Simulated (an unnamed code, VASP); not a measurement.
# Cross-check of C between VASP and the unnamed code, part 2 of 2

One calculation is typed for both programs; each brings its own data sets. How far apart do they land? The cell is taken from a series of runs on this material, whose earlier steps may have relaxed, scaled, displaced or heated it; both programs get it as it stands.

VASP 6.6.1 and the unnamed code.

So far: Starting point; the unnamed code: zone-centre phonons, PBEsol, pair 1; VASP: zone-centre phonons, PBEsol, pair 1.

**4. Side by side**

Known differences besides the potentials themselves: the unnamed code cuts the interaction across the vacuum, VASP repeats the sheet with a dipole correction (LDIPOL); the cutoff is 420 eV in the unnamed code and 600 eV in VASP; the unnamed code makes its cores anew for this functional, VASP keeps those of its PBE data sets. Total energies have different zeros and are not compared.

The two programs side by side:

```csv
quantity,unnamed code,VASP,difference
optical mode 1 (cm⁻¹),862.9,860.8,+0.24 %
optical mode 2 to 3 (cm⁻¹),1737.8,1738.5,-0.04 %
```

Modes are paired by rising frequency, not by their patterns, so a pair may set unlike modes beside each other; they are those without the splitting of longitudinal modes. Where the cell holds vacuum, a pressure given here is an average over it and none of the material.

**5. VASP: zone-centre phonons, PBEsol, pair 2**

Second derivatives magnify differences that forces hide, and they need a tight electronic threshold.

INCAR reads:

```
SYSTEM = C
PREC = Accurate
ENCUT = 600
EDIFF = 1E-08
NELM = 120
ISMEAR = 0
SIGMA = 0.01
LREAL = .FALSE.
ALGO = Normal
GGA = PS
NBANDS = 10
LORBIT = 11
LWAVE = .FALSE.
LCHARG = .FALSE.
ISIF = 2
LDIPOL = .TRUE.
IDIPOL = 3
DIPOL = 0.5 0.5 0.42
LVHAR = .TRUE.
IBRION = 8
LASPH = .TRUE.
GGA_COMPAT = .FALSE.
EFERMI = MIDGAP
NELMDL = -8
KPAR = 2
```

POSCAR reads:

```
C
1.0
    2.3848894941      0.0000000000      0.0000000000
   -1.1924447470      2.1292524609      0.0000000000
    0.0000000000      0.0000000000     23.8000000000
C
2
Direct
    0.3342238123      0.6684476246      0.4201680672
    0.6657761877      0.3315523754      0.4201680672
```

KPOINTS reads:

```
Automatic mesh
0
Gamma
24 24 1
0 0 0
```

The projector-augmented-wave data sets are C (PBE family, release 64).

On the command line:

```console
mpirun -np 2 vasp_std
```

Numbers of over 12 decimals in the logs are rounded to 6 here.

The program printed:

```text
[banner, memory and clock lines left out]
running    2 mpi-ranks, on    1 nodes
[...]
[... a notice as in an earlier step ...]

 LDA part: xc-table for (Slater+PW92), standard interpolation
 POSCAR, INCAR and KPOINTS ok, starting setup
[...]
entering main loop
       N       E                     dE             d eps       ncg     rms          rms(c)
DAV:   1     0.659731985394E+02    0.65973E+02   -0.34307E+03  3148   0.639E+02
DAV:   2    -0.144679433038E+02   -0.80441E+02   -0.66225E+02  4384   0.124E+02
DAV:   3    -0.206494879430E+02   -0.61815E+01   -0.61723E+01  4492   0.488E+01
DAV:   4    -0.207101600414E+02   -0.60672E-01   -0.60663E-01  4910   0.527E+00
[...]
DAV:  23    -0.192288622643E+02   -0.12708E-06   -0.68439E-10  4130   0.156E-04    0.841E-05
DAV:  24    -0.192288623865E+02   -0.12223E-06   -0.14288E-09  3498   0.148E-04    0.144E-05
DAV:  25    -0.192288623919E+02   -0.54123E-08   -0.17642E-11  4028   0.254E-05
   1 F= -.19228862E+02 E0= -.19228862E+02  d E =-.106307-102
[...]
RMM:  13    -0.119862648738E+00    0.38273E-07    0.10118E-07  7121   0.163E-04    0.464E-06
RMM:  14    -0.119862625600E+00    0.23137E-07    0.43799E-07  7173   0.184E-04    0.303E-06
RMM:  15    -0.119862633828E+00   -0.82271E-08   -0.70864E-08  7213   0.151E-04    0.190E-06
 first order change of Fermi-energy  -0.13127E+00
 force on displaced ion       1 direction 2 :  -0.000 -61.210   0.000
 Linear response progress:
  Degree of freedom:   3/  3
       N       E                     dE             d eps       ncg     rms          rms(c)
RMM:   1    -0.143007771120E+00   -0.14301E+00    0.15554E-02  7204   0.176E+00
RMM:   2    -0.142771301756E+00    0.23647E-03   -0.15514E-03  6094   0.262E-01    0.181E-01
RMM:   3    -0.142546732952E+00    0.22457E-03   -0.11034E-04  5243   0.789E-02    0.104E-01
RMM:   4    -0.142747981980E+00   -0.20125E-03   -0.15340E-04  6496   0.861E-02    0.858E-03
[...]
RMM:  19    -0.143072046831E+00   -0.10564E-06   -0.35287E-08  6567   0.103E-04    0.391E-07
RMM:  20    -0.143072084374E+00   -0.37543E-07   -0.61284E-08  6646   0.989E-05    0.282E-07
RMM:  21    -0.143072085606E+00   -0.12314E-08   -0.65407E-08  6735   0.972E-05    0.197E-07
 first order change of Fermi-energy   0.11673E+00
 force on displaced ion       1 direction 3 :  -0.000  -0.002 -16.713
 Linear response finished
```

OUTCAR, selected parts (step 5):

```text
  Total        3.7319646      0.8002281     -0.0371880      0.0000000      0.0000000      0.0000000
  in kB       49.4738518     10.6084520     -0.4929930      0.0000000      0.0000000      0.0000000
  external PRESSURE =      19.8631036 kB  Pullay stress =       0.0000000 kB

 POSITION                                       TOTAL-FORCE (eV/Angst)
 -----------------------------------------------------------------------------------
      0.00000      1.42329     10.00000         0.000000      0.004447      0.000000
      1.19244      0.70596     10.00000        -0.000000     -0.004447      0.000000
 -----------------------------------------------------------------------------------
    total drift:                                0.000000      0.000000      0.000005

[... 2 further parts left out ...]
```

The gap is read on the k-mesh alone, so it is an upper bound where the band edges lie off the mesh.

**6. The unnamed code: zone-centre phonons, PBEsol, pair 2**

The same cell, functional and mesh now go to the unnamed code, which takes its cutoff from its data sets.

The cell is taken from a series of runs on this material, whose earlier steps may have relaxed, scaled, displaced or heated it; both programs get it as it stands.

input.yaml reads:

```yaml
crystal:
  lattice:
    - [2.3848894941, 0.0, 0.0]
    - [-1.192444747, 2.1292524609, 0.0]
    - [0.0, 0.0, 23.8]
  atoms:
    - { symbol: C, position: [0.3342238123, 0.6684476246, 0.4201680672] }
    - { symbol: C, position: [0.6657761877, 0.3315523754, 0.4201680672] }
  periodic: [true, true, false]
kpoints:
  mp_grid: { grid: [24, 24, 1] }
hamiltonian:
  xc: pbesol
  pseudopotentials: { kind: paw, paw: { folder: soft_1 }, xc_functional: pbe }
scf:
  occupations: { method: fixed }
output:
  eigenvalues: true
phonons:
  method: dfpt
```

On the command line:

```console
dft run input.yaml --threads 4 --pin off --max-ram 16384MiB --backend cpu --events-out ev --progress --plain --runs-dir out
```

The program printed:

```text
[...]
Crystal: 2 atoms, lattice volume = 120.857 Å³
Basis set: ecut = 420 eV, 2283 PW (Γ), exchange–correlation on 36×36×320 points (8 copies of the dense FFT grid, shifted against one another)
Bands: 8, of which v1, the nominal top of the filled ones, is band 4 counted from 1 (3 counted from 0)
Symmetry: 8 space group operations
[...]
E sigma→0 (E₀):  -493.322992 eV
Fermi energy:    -4.320867 eV
[...]
--- Band table (eV; the first three rows and the last of 157) ---
[...]
° read free of the cell's end (the report's vacuum.weakly_bound_levels)
[...]
ASR residual: 1.136e-4 → 0.000e0 eV/Å²; symmetrization residual: 4.756e-7 eV/Å²
[...]
ASR residual per site (eV/Å²): 1.14e-4 1.14e-4
  Γ frequencies (cm⁻¹): 0.00 0.00 0.00 872.18 1663.97 1669.88
[...]
[key lines of the parts left out:]
SCF converged after 8 iterations
Free energy (F): -493.322992 eV
```

It took 14 s on 4 threads of Arm Neoverse V1, shared host; peak memory 0.69 GiB.

**7. Comparison**

What differs besides the data sets and the points named for the pairs above, as far as they apply: fixed occupations in the unnamed code, narrow Gaussian smearing in VASP. Total energies have different zeros and are not compared.

Both answers:

```csv
quantity,unnamed code,VASP,difference
optical mode 1 (cm⁻¹),872.2,869.9,+0.26 %
optical mode 2 (cm⁻¹),1664.0,1664.8,-0.05 %
optical mode 3 (cm⁻¹),1669.9,1670.7,-0.05 %
```

Modes are paired by rising frequency, not by their patterns, so a pair may set unlike modes beside each other; they are those without the splitting of longitudinal modes. Where the cell holds vacuum, a pressure given here is an average over it and none of the material.

**8. The unnamed code: zone-centre phonons, PBEsol, pair 3**

Second derivatives magnify differences that forces hide, and they need a tight electronic threshold.

The cell is taken from a series of runs on this material, whose earlier steps may have relaxed, scaled, displaced or heated it; both programs get it as it stands.

input.yaml, the sections that differ from step 6:

```yaml
crystal:
  lattice:
    - [2.458648963, 0.0, 0.0]
    - [-1.2293244815, 2.0653748871, 0.0]
    - [0.0, 0.0, 23.8]
  atoms:
    - { symbol: C, position: [0.332353947, 0.6647078941, 0.4201680672] }
    - { symbol: C, position: [0.667646053, 0.3352921059, 0.4201680672] }
  periodic: [true, true, false]
# kpoints, hamiltonian, scf, output, phonons: as in step 6
```

The program printed:

```text
[...]
Crystal: 2 atoms, lattice volume = 120.857 Å³
Basis set: ecut = 420 eV, 2273 PW (Γ), exchange–correlation on 36×36×320 points (8 copies of the dense FFT grid, shifted against one another)
Bands: 8, of which v1, the nominal top of the filled ones, is band 4 counted from 1 (3 counted from 0)
Symmetry: 8 space group operations
[...]
E sigma→0 (E₀):  -493.323247 eV
Fermi energy:    -4.323550 eV
[...]
--- Band table (eV; the first three rows and the last of 157) ---
[...]
° read free of the cell's end (the report's vacuum.weakly_bound_levels)
[...]
ASR residual: 1.764e-4 → 0.000e0 eV/Å²; symmetrization residual: 1.978e-7 eV/Å²
[...]
ASR residual per site (eV/Å²): 1.76e-4 1.76e-4
  Γ frequencies (cm⁻¹): 0.00 0.00 0.00 872.14 1631.59 1700.77
[...]
[key lines of the parts left out:]
SCF converged after 8 iterations
Free energy (F): -493.323247 eV
```

The job ended after 15 s (4 threads of Arm Neoverse V1, shared host; peak memory 0.69 GiB).

**9. VASP: zone-centre phonons, PBEsol, pair 3**

The same cell, functional and mesh now go to VASP, with its own data sets.

INCAR is that of step 5.

POSCAR reads:

```
C
1.0
    2.4586489630      0.0000000000      0.0000000000
   -1.2293244815      2.0653748871      0.0000000000
    0.0000000000      0.0000000000     23.8000000000
C
2
Direct
    0.3323539470      0.6647078941      0.4201680672
    0.6676460530      0.3352921059      0.4201680672
```

KPOINTS is that of step 5.

On the command line:

```console
mpirun -np 2 vasp_std
```

The program printed:

```text
[... set-up lines as in an earlier step ...]
 entering main loop
       N       E                     dE             d eps       ncg     rms          rms(c)
DAV:   1     0.634409351625E+02    0.63441E+02   -0.34637E+03  3196   0.639E+02
DAV:   2    -0.146292339859E+02   -0.78070E+02   -0.64591E+02  4424   0.123E+02
DAV:   3    -0.206460266930E+02   -0.60168E+01   -0.60018E+01  4450   0.474E+01
DAV:   4    -0.207104612185E+02   -0.64435E-01   -0.64413E-01  4990   0.536E+00
[...]
DAV:  23    -0.192291261186E+02   -0.12300E-06   -0.45433E-10  4150   0.117E-04    0.102E-04
DAV:  24    -0.192291262433E+02   -0.12474E-06   -0.14126E-09  3586   0.145E-04    0.167E-05
DAV:  25    -0.192291262489E+02   -0.55728E-08   -0.22342E-11  4034   0.279E-05
   1 F= -.19229126E+02 E0= -.19229126E+02  d E =-.289048-106
 Linear response reoptimize wavefunctions to high precision
DAV:   1    -0.192291262525E+02   -0.35388E-08   -0.11596E-11  3310   0.274E-05
DAV:   2    -0.192291262525E+02    0.45475E-11    0.15110E-12  5010   0.153E-06
 Linear response DOF=           3
 Linear response progress:
[...]
RMM:  13    -0.120421711176E+00   -0.20864E-07   -0.11439E-07  7169   0.106E-04    0.675E-06
RMM:  14    -0.120421690989E+00    0.20187E-07   -0.54964E-08  7192   0.106E-04    0.240E-06
RMM:  15    -0.120421689988E+00    0.10007E-08   -0.65842E-08  7191   0.833E-05    0.213E-06
 first order change of Fermi-energy   0.13473E+00
 force on displaced ion       1 direction 2 :   0.000 -63.920   0.000
 Linear response progress:
  Degree of freedom:   3/  3
       N       E                     dE             d eps       ncg     rms          rms(c)
RMM:   1    -0.143006534414E+00   -0.14301E+00    0.15550E-02  7218   0.176E+00
RMM:   2    -0.142771454182E+00    0.23508E-03   -0.15540E-03  6088   0.262E-01    0.181E-01
RMM:   3    -0.142546534481E+00    0.22492E-03   -0.11101E-04  5283   0.789E-02    0.104E-01
RMM:   4    -0.142748087742E+00   -0.20155E-03   -0.15443E-04  6493   0.860E-02    0.858E-03
[...]
RMM:  18    -0.143071927283E+00   -0.16995E-06   -0.60627E-08  6522   0.602E-05    0.584E-07
RMM:  19    -0.143071964484E+00   -0.37201E-07   -0.22839E-08  6672   0.523E-05    0.144E-07
RMM:  20    -0.143071970407E+00   -0.59233E-08   -0.81120E-08  6629   0.512E-05    0.135E-07
 first order change of Fermi-energy   0.11676E+00
 force on displaced ion       1 direction 3 :  -0.000   0.002 -16.710
 Linear response finished
```

OUTCAR, selected parts (step 9):

```text
  Total        0.8254685      3.7058829     -0.0371792      0.0000000      0.0000000      0.0000000
  in kB       10.9430588     49.1280915     -0.4928763      0.0000000      0.0000000      0.0000000
  external PRESSURE =      19.8594247 kB  Pullay stress =       0.0000000 kB

 POSITION                                       TOTAL-FORCE (eV/Angst)
 -----------------------------------------------------------------------------------
     -0.00000      1.37287     10.00000        -0.000000     -0.004563      0.000000
      1.22932      0.69250     10.00000         0.000000      0.004563      0.000000
 -----------------------------------------------------------------------------------
    total drift:                                0.000000      0.000000      0.000005

[... 1 part as in an earlier step ...]

[... 1 further part left out ...]
```

**10. Comparison**

The two programs side by side:

```csv
quantity,unnamed code,VASP,difference
optical mode 1 (cm⁻¹),872.1,869.9,+0.26 %
optical mode 2 (cm⁻¹),1631.6,1632.9,-0.08 %
optical mode 3 (cm⁻¹),1700.8,1701.3,-0.03 %
```

Modes are paired by rising frequency, not by their patterns, so a pair may set unlike modes beside each other; they are those without the splitting of longitudinal modes. Where the cell holds vacuum, a pressure given here is an average over it and none of the material.

**11. Summary of results**

| Quantity | Value |
| --- | --- |
| r.m.s. difference of the optical zone-centre modes, each program's sorted by frequency (zone-centre phonons, PBEsol, pair 1) | 1.3 cm⁻¹ |
| r.m.s. difference of the optical zone-centre modes, each program's sorted by frequency (zone-centre phonons, PBEsol, pair 2) | 1.5 cm⁻¹ |
| r.m.s. difference of the optical zone-centre modes, each program's sorted by frequency (zone-centre phonons, PBEsol, pair 3) | 1.5 cm⁻¹ |

The r.m.s. difference of the optical zone-centre modes, each program's sorted by frequency is 1.3 cm⁻¹ (zone-centre phonons, PBEsol, pair 1). 3 further pairs of this series are not shown here. How closely two codes agree says nothing of how well the functional describes the real material.

**Rerun: the dipole correction in a response run**

The input of VASP's phonon run in step 5 combines linear response (IBRION = 8) with the dipole correction (LDIPOL). VASP doesn't warn of that, but in this version the combination can spoil the modes that move atoms along the normal.

The rerun leaves the dipole correction out. Changes to INCAR:

```diff
-LDIPOL = .TRUE.
-IDIPOL = 3
-DIPOL = 0.5 0.5 0.42
-LVHAR = .TRUE.
-KPAR = 2
+KPAR = 4
```

KPAR shares the k points among the ranks. Before and after:

| run | LDIPOL |
| --- | --- |
| first run | on |
| rerun | off |
| finite displacements | on |

The modes in cm⁻¹, with imaginary ones negative and each column sorted, so that a row need not be the same vibration throughout:

| no. | first run | rerun | finite displacements | unnamed code, unchanged |
| --- | --- | --- | --- | --- |
| 1 | 0.0 | 0.0 | 0.0 | 0.0 |
| 2 | 0.0 | 0.0 | 0.0 | 0.0 |
| 3 | 0.0 | 0.0 | 0.0 | 0.0 |
| 4 | 869.9 | 869.9 | 870.0 | 872.2 |
| 5 | 1664.8 | 1664.8 | 1664.9 | 1664.0 |
| 6 | 1670.7 | 1670.7 | 1675.8 | 1669.9 |

Finite displacements (IBRION = 6) are an independent check, and do work with the dipole correction. Row by row, the rerun and that check differ by at most 5.2 cm⁻¹. Differences are taken before rounding. The first run was on 2 MPI ranks of AMD EPYC 9R45 (Zen 5), shared host. The new runs used another build of VASP 6.6.1, on 4 MPI ranks of AMD EPYC (Zen 4) in a virtual machine, shared host.

Other runs of this study shared this setting, and were rerun too (modes are numbered from the lowest):

| run | quantity | first | rerun |
| --- | --- | --- | --- |
| PBEsol phonon run, first cell vector 2.385 Å, ISMEAR 1 | mode 4 (cm⁻¹) | 860.8 | 860.8 |
|  | mode 5 (cm⁻¹) | 1738.5 | 1738.5 |
| PBEsol phonon run, first cell vector 2.459 Å, ISMEAR 0 (step 9) | mode 4 (cm⁻¹) | 869.9 | 869.9 |
|  | mode 5 (cm⁻¹) | 1632.9 | 1632.9 |

Row by row, the first run and the rerun differ by at most 0.1 cm⁻¹. Row by row, the rerun and the unnamed code differ by at most 2.3 cm⁻¹. The other numbers above are still those of the first settings.

[Lines on the potential files, build, host, timing and source positions are cut from VASP's logs without a mark.]

[Logs are printed without paths, hosts, clocks, repeated set-up lines and the standing remarks that a program may print on its own settings, such as how far it seeks lower states.]

[Hosts, paths, dates, database ids (printed as entryN), source tags and the programs' standing remarks are cut or masked in the printed files.]

[VASP runs that did not converge can be left out without a line of their own.]
